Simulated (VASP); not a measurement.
# Ba5Na4Al2O10 in VASP: notebook

The runs below take Ba5Na4Al2O10 through single point, with PBE.

Everything below comes from runs of VASP 6.6.1. Logs are shortened: lines on timing, memory, paths and dates and some standing lists are left out, and cuts for length are marked.

## (1) The cell of the first run

The cell holds a disordered packing, 21 atoms: a = 6.933 Å, b = 7.215 Å, c = 6.739 Å, α = 90.92°, β = 88.87°, γ = 91.24°.

## (2) Single point, PBE

INCAR reads:

```
SYSTEM = Ba5Na4Al2O10
ALGO = Normal
EDIFF = 1E-6
ENCUT = 1000
GGA = PE
GGA_COMPAT = .False.
ISIF = 2
ISMEAR = -1
ISYM = 0
LASPH = .True.
LCHARG = .False.
LREAL = Auto
LWAVE = .False.
NBANDS = 92
NELM = 120
PREC = Accurate
SIGMA = 0.05
```

KPOINTS reads:

```
k-points
0
Gamma
  1 1 1
  0 0 0
```

POSCAR reads:

```
Ba5Na4Al2O10
1.0
    6.9327090000     -0.0765500000      0.0671430000
   -0.0765500000      7.2143380000     -0.0554530000
    0.0671430000     -0.0554530000      6.7389310000
Ba O Al Na
5 10 2 4
Direct
    0.7309021450      0.9132770476      0.2578895658
    0.4259670473      0.6333730872      0.8962680776
    0.9548317638      0.6651128948      0.8294927246
    0.4423970859      0.0850734556      0.6621853987
    0.9496725659      0.1282396717      0.6815483657
    0.1985484926      0.0921512595      0.3745774994
    0.7026230720      0.4089171520      0.8545390154
    0.1101710056      0.4541491623      0.5706268133
    0.4538124029      0.5548737142      0.2906818731
    0.2561533022      0.7875642147      0.6247075237
    0.7053327322      0.8278392188      0.6620870599
    0.6918673165      0.1959221830      0.4060448795
    0.4041472309      0.9516853498      0.0497053836
    0.0966606414      0.7074861359      0.2223458206
    0.9902318943      0.0310093563      0.0339156792
    0.1803211840      0.9535196703      0.1683516601
    0.2337009033      0.6201260943      0.4277035145
    0.7392225533      0.4467207752      0.1605175045
    0.0268331063      0.3097601046      0.2882805109
    0.4109254681      0.2516174483      0.2129726768
    0.6715570131      0.5070529977      0.5374284523
```

Potentials or basis: VASP PAW PBE potentials, release 64 (Ba_sv, O_h, Al, Na_sv).

On the command line:

```sh
$ cat potpaw_PBE.64/Ba_sv/POTCAR potpaw_PBE.64/O_h/POTCAR potpaw_PBE.64/Al/POTCAR potpaw_PBE.64/Na_sv/POTCAR > POTCAR
$ mpirun -np 1 vasp_gam > vasp.out
```

OUTCAR:

```text
SYSTEM = Ba5Na4Al2O10
   EDIFF = 1E-6
   ENCUT = 1000
   GGA = PE
   ISIF = 2
   ISMEAR = -1
   ISYM = 0
   LASPH = .True.
   LREAL = Auto
   NELM = 120
   PREC = Accurate

 ion  position               nearest neighbor table
   1  0.731  0.913  0.258-  12 2.28  15 2.47  13 2.71  11 2.80  14 2.97  16 3.17   4 3.57   5 3.58
                             3 3.71   2 3.79  16 3.89   5 4.43   3 4.59   4 4.72
   2  0.426  0.633  0.896-  10 2.49  13 2.51   7 2.55   9 2.74  11 2.84  21 3.07  18 3.17   3 3.32
                            16 3.39  17 3.45   4 3.64   3 3.69   1 3.79  17 3.80   4 4.24
   3  0.955  0.665  0.829-  11 2.42   7 2.52   8 2.54  10 2.63  14 2.85  15 2.97  21 3.00  18 3.09
                            17 3.31   2 3.32  16 3.44   5 3.50   2 3.69   1 3.71   5 3.98   1 4.59
   4  0.442  0.085  0.662-  10 2.49  12 2.55   6 2.60  11 2.63  13 2.80  20 3.29   5 3.44   5 3.53
                             1 3.57   2 3.64  16 3.92  17 3.94  16 3.95   2 4.24   3 4.63   1 4.72
   5  0.950  0.128  0.682-  15 2.51  12 2.66   6 2.68   8 2.69  11 2.72   7 2.90  19 3.01   4 3.44
                             3 3.50   4 3.53   1 3.58  16 3.92  16 3.98   3 3.98   1 4.43
   6  0.199  0.092  0.375-  16 1.70   4 2.60   5 2.68
   7  0.703  0.409  0.855-   3 2.52   2 2.55   5 2.90
   8  0.110  0.454  0.571-  17 1.75   3 2.54   5 2.69
   9  0.454  0.555  0.291-  17 1.83   2 2.74
  10  0.256  0.788  0.625-  17 1.79   2 2.49   4 2.49   3 2.63
  11  0.705  0.828  0.662-   3 2.42   4 2.63   5 2.72   1 2.80   2 2.84
  12  0.692  0.196  0.406-   1 2.28   4 2.55   5 2.66
  13  0.404  0.952  0.050-  16 1.73   2 2.51   1 2.71   4 2.80
  14  0.097  0.707  0.222-  17 1.82  16 1.89   3 2.85   1 2.97
  15  0.990  0.031  0.034-  16 1.72   1 2.47   5 2.51   3 2.97
  16  0.180  0.954  0.168-   6 1.70  15 1.72  13 1.73  14 1.89  17 3.03   1 3.17   2 3.39   3 3.44
                             1 3.89   5 3.92   4 3.92   4 3.95   5 3.98
  17  0.234  0.620  0.428-   8 1.75  10 1.79  14 1.82   9 1.83  16 3.03   3 3.31   2 3.45   2 3.80
                             4 3.94
  18  0.739  0.447  0.161-   3 3.09   2 3.17
  19  0.027  0.310  0.288-   5 3.01
  20  0.411  0.252  0.213-   4 3.29
  21  0.672  0.507  0.537-   3 3.00   2 3.07

IMPORTANT INFORMATION: All symmetrisations will be switched off!
NOSYMM: (Re-)initialisation of all symmetry stuff for point group C_1.

----------------------------------------------------------------------------------------

                                     Primitive cell

  volume of cell :     336.9542

  direct lattice vectors                    reciprocal lattice vectors
     6.932709000 -0.076550000  0.067143000     0.144274342  0.001519915 -0.001424963
    -0.076550000  7.214338000 -0.055453000     0.001519915  0.138637637  0.001125671
     0.067143000 -0.055453000  6.738931000    -0.001424963  0.001125671  0.148414949

  length of vectors
     6.933456725  7.214957222  6.739493619     0.144289384  0.138650538  0.148426058

  position of ions in fractional coordinates (direct lattice)
     0.730902145  0.913277048  0.257889566
     0.425967047  0.633373087  0.896268078
     0.954831764  0.665112895  0.829492725
     0.442397086  0.085073456  0.662185399
     0.949672566  0.128239672  0.681548366
     0.198548493  0.092151259  0.374577499
[... 13 lines left out ...]
     0.410925468  0.251617448  0.212972677
     0.671557013  0.507052998  0.537428452

  ion indices of the primitive-cell ions
   primitive index   ion index
                 1           1
                 2           2
                 3           3
                 4           4
                 5           5
                 6           6
[... 13 lines left out ...]
                20          20
                21          21

----------------------------------------------------------------------------------------

 KPOINTS: k-points

Automatic generation of k-mesh.
 Grid dimensions read from file:
 generate k-points for:    1    1    1

 Generating k-lattice:

  Cartesian coordinates                     Fractional coordinates (reciprocal lattice)
     0.144274342  0.001519915 -0.001424963     1.000000000 -0.000000000  0.000000000
     0.001519915  0.138637637  0.001125671     0.000000000  1.000000000  0.000000000
    -0.001424963  0.001125671  0.148414949     0.000000000  0.000000000  1.000000000

  Length of vectors
     0.144289384  0.138650538  0.148426058

  Shift w.r.t. Gamma in fractional coordinates (k-lattice)
     0.000000000  0.000000000  0.000000000

 Subroutine IBZKPT returns following result:
 ===========================================

 Found      1 irreducible k-points:

 Following reciprocal coordinates:
            Coordinates               Weight
  0.000000  0.000000  0.000000      1.000000
   k-points           NKPTS =      1   k-points in BZ     NKDIM =      1   number of bands    NBANDS=     92
   number of dos      NEDOS =    301   number of ions     NIONS =     21
   total plane-waves  NPLWV = 403200
   dimension x,y,z NGX =    72 NGY =   80 NGZ =   70
   dimension x,y,z NGXF=   144 NGYF=  160 NGZF=  140
   ions per type =               5  10   2   4
   NGX,Y,Z   is equivalent  to a cutoff of  17.26, 18.43, 17.27 a.u.
   NGXF,Y,Z  is equivalent  to a cutoff of  34.53, 36.87, 34.53 a.u.
 SYSTEM =  Ba5Na4Al2O10
   PREC   = accura    normal or accurate (medium, high low for compatibility)
   ISTART =      0    job   : 0-new  1-cont  2-samecut
   ICHARG =      2    charge: 1-file 2-atom 10-const
   ISPIN  =      1    spin polarized calculation?
   LNONCOLLINEAR =      F non collinear calculations
   LSORBIT =      F    spin-orbit coupling
   LASPH  =      T    aspherical Exc in radial PAW
   ENCUT  = 1000.0 eV  73.50 Ry    8.57 a.u.  17.88 18.60 17.38*2*pi/ulx,y,z
   NELM   =    120;   NELMIN=  2; NELMDL= -5     # of ELM steps
   EDIFF  = 0.1E-05   stopping-criterion for ELM
   LREAL  =      T    real-space projection
   EDIFFG = 0.1E-04   stopping-criterion for IOM
   NSW    =      0    number of steps for IOM
   IBRION =     -1    ionic relax: 0-MD 1-quasi-New 2-CG
   NFREE  =      0    steps in history (QN), initial steepest desc. (CG)
   ISIF   =      2    stress and relaxation
   ISYM   =      0    0-nonsym 1-usesym 2-fastsym
   POTIM  = 0.5000    time-step for ionic-motion
   TEBEG  =    0.0;   TEEND  =   0.0 temperature during run
   PSTRESS=    0.0 pullay stress
   NELECT =     152.0000    total number of electrons
   NUPDOWN=      -1.0000    fix difference up-down
   EMIN   =  10.00;   EMAX   =-10.00  energy-range for DOS
   EFERMI =   0.00;   METHOD = LEGACY
   ISMEAR =    -1;   SIGMA  =   0.05  broadening in eV -4-tet -1-fermi 0-gaus
   EFERMI_NEDOS =   21; number of points for ismear=-14 and -15
   IALGO  =     38    algorithm
   IMIX   =      4    mixing-type and parameters
     AMIX     =   0.40;   BMIX     =  1.00
     AMIX_MAG =   1.60;   BMIX_MAG =  1.00
  volume/ion in A,a.u.               =      16.05       108.28
  Fermi-wavevector in a.u.,A,eV,Ry     =   1.255545  2.372637 21.448142  1.576394
  Thomas-Fermi vector in A             =   2.389297
   LORBIT       =      0    0 simple, 1 ext, 2 COOP (PROOUT), +10 PAW based schemes
   GGA     = PE    functional components
   LHFCALC =     F    Hartree Fock is set to
   AEXX    =    0.0000 exact exchange contribution
   IVDW    =     0    specifies the selected vdW correction
   LEPSILON=     F    determine dielectric tensor
   LRPA    =     F    only Hartree local field effects (RPA)
 non-spin polarized calculation
  energy-cutoff  :     1000.00
  volume of cell :      336.95
 maximum number of plane-waves:     12104
 NGX is ok and might be reduce to    70
   NGX = 35   NGY = 37   NGZ = 35

 number of electron     152.0000003 magnetization

 Free energy of the ion-electron system (eV)
  ---------------------------------------------------
  ext. energy  EPLUGINS =         0.00000000
  ---------------------------------------------------
  free energy    TOTEN  =      -115.54619821 eV

  energy without entropy =     -115.54619821  energy(sigma->0) =     -115.54619821

 E-fermi :   3.7688     XC(G=0):  -9.6342

 val. band max:        2.6513365379   @ k =   0.0000   0.0000   0.0000
 cond. band min:       4.8846172092   @ k =   0.0000   0.0000   0.0000
 fundamental gap:      2.2332806712
 Fermi energy:         3.7687577578

 k-point     1 :       0.0000    0.0000    0.0000
  band No.  band energies     occupation
      1     -49.0236      2.00000
      2     -48.5539      2.00000
      3     -47.9254      2.00000
      4     -47.7739      2.00000
      5     -23.1147      2.00000
      6     -22.9349      2.00000
[... 80 lines left out ...]
     87       8.6110      0.00000
     88       8.6789      0.00000
 [bands above 88 left out]

------------------------ aborting loop because EDIFF is reached ----------------------------------------

  FORCE on cell =-STRESS in cart. coord.  units (eV):
  Direction    XX          YY          ZZ          XY          YZ          ZX
  --------------------------------------------------------------------------------------
  -------------------------------------------------------------------------------------
  Total       21.5391864     18.9292997     19.1392757     -2.1661876      0.6289940      2.1662422
  in kB      102.4162694     90.0065688     91.0049793    -10.2999646      2.9907918     10.3002242
  external PRESSURE =      94.4759392 kB  Pullay stress =       0.0000000 kB

 VOLUME and BASIS-vectors are now :
 -----------------------------------------------------------------------------
  energy-cutoff  :     1000.00
  volume of cell :      336.95
      direct lattice vectors                 reciprocal lattice vectors
     6.932709000 -0.076550000  0.067143000     0.144274342  0.001519915 -0.001424963
    -0.076550000  7.214338000 -0.055453000     0.001519915  0.138637637  0.001125671
     0.067143000 -0.055453000  6.738931000    -0.001424963  0.001125671  0.148414949

 POSITION                                       TOTAL-FORCE (eV/Angst)
 -----------------------------------------------------------------------------------
      5.01454      6.51844      1.73633        -0.846058     -1.586058     -0.358529
      2.96480      4.48706      6.03337         0.090466      0.035313     -0.027901
      6.62435      4.67926      5.61712         0.335126      0.474759      0.000087
      3.10496      0.54316      4.48741         0.008250      0.416625      0.701644
      6.61975      0.81467      4.64956        -0.260939      0.243088      0.247751
      1.39457      0.62884      2.53247        -0.143035      0.063924      0.975294
[... 13 lines left out ...]
      2.84386      1.77199      1.44885         0.959336      0.174854     -0.082928
      4.65298      3.57684      3.63867        -0.220458     -0.140471     -0.001991
 -----------------------------------------------------------------------------------
    total drift:                                0.073912     -0.046399     -0.100161

  FREE ENERGIE OF THE ION-ELECTRON SYSTEM (eV)
  ---------------------------------------------------
  free  energy   TOTEN  =      -115.5461982140 eV

  energy  without entropy=     -115.5461982131  energy(sigma->0) =     -115.54619821
```

It took 2 min on 1 thread of Intel Xeon Platinum 8488C (Sapphire Rapids), shared host; peak memory 0.79 GiB.

What came out:

| Property | Result |
| --- | --- |
| Free energy | -115.5462 eV |
| Pressure | 9.4 GPa |
| Largest force | 1.999 eV/Å |

Forces on the atoms (eV/Å):
```
Ba  -0.846 -1.586 -0.359
Ba   0.090  0.035 -0.028
Ba   0.335  0.475  0.000
Ba   0.008  0.417  0.702
Ba  -0.261  0.243  0.248
O   -0.143  0.064  0.975
O   -0.061 -0.478 -0.288
O   -0.183 -0.859 -0.227
O   -0.480 -0.033  0.599
O   -0.296 -0.315 -0.584
O   -0.079 -0.147 -0.073
O    0.388  1.961  0.004
O    0.670  0.576 -0.328
O   -0.296 -0.061 -0.022
O   -0.127  0.621 -0.706
Al   0.159 -1.699  0.289
Al   1.201  1.244 -0.347
Na  -0.450 -0.418  0.526
Na  -0.369 -0.074 -0.297
Na   0.959  0.175 -0.083
Na  -0.220 -0.140 -0.002
```

Stress tensor (GPa, compression positive):
```
10.24 -1.03  1.03
-1.03  9.00  0.30
 1.03  0.30  9.10
```

Levels at points of the mesh, in eV from the Fermi level:
| k point | band 72 | band 73 | band 74 | band 75 | band 76 | band 77 | band 78 | band 79 | band 80 | band 81 |
| --- | --- | --- | --- | --- | --- | --- | --- | --- | --- | --- |
| (0.00, 0.00, 0.00) | -1.68 | -1.61 | -1.59 | -1.37 | -1.12 | 1.12 | 2.58 | 2.74 | 3.05 | 3.72 |

Caveat: the k points lie up to 0.93 Å⁻¹ apart, too coarse for converged energies, forces and pressures; the atoms stand as in a frame of molecular dynamics; spin-orbit coupling is left out, which moves the levels of the heavy elements.

(Continued in part 2 of 2.)

A second look at the settings:

There is a fault in the input of one of the VASP runs behind these results (Ba5Na4Al2O10, PBE, 1×1×1 mesh). LREAL = Auto evaluates the projectors on a real-space grid. That approximation is meant to save time in large cells, and LREAL = .FALSE. avoids its error.

So the calculation was run again with this line in the INCAR, all else as before:

```
LREAL = .FALSE.
```

|  | first run | second run |
| --- | --- | --- |
| energy per atom, σ → 0 (eV) | -5.5022 | -5.4983 |
| pressure (GPa) | 9.45 | 10.02 |
| largest force on an atom (eV/Å) | 1.999 | 2.003 |

With the change the pressure rises by 0.57 GPa and the energy per atom rises by 0.0039 eV. As far as this setting goes, the second run's values are the better ones. The other settings and the input cell are as before, and weren't tested.

Both runs used VASP 6.6.1, the later one in a build with local bug fixes that don't change this comparison. The second took 134 s on one core of an Intel Xeon 6975P-C, on a shared host.
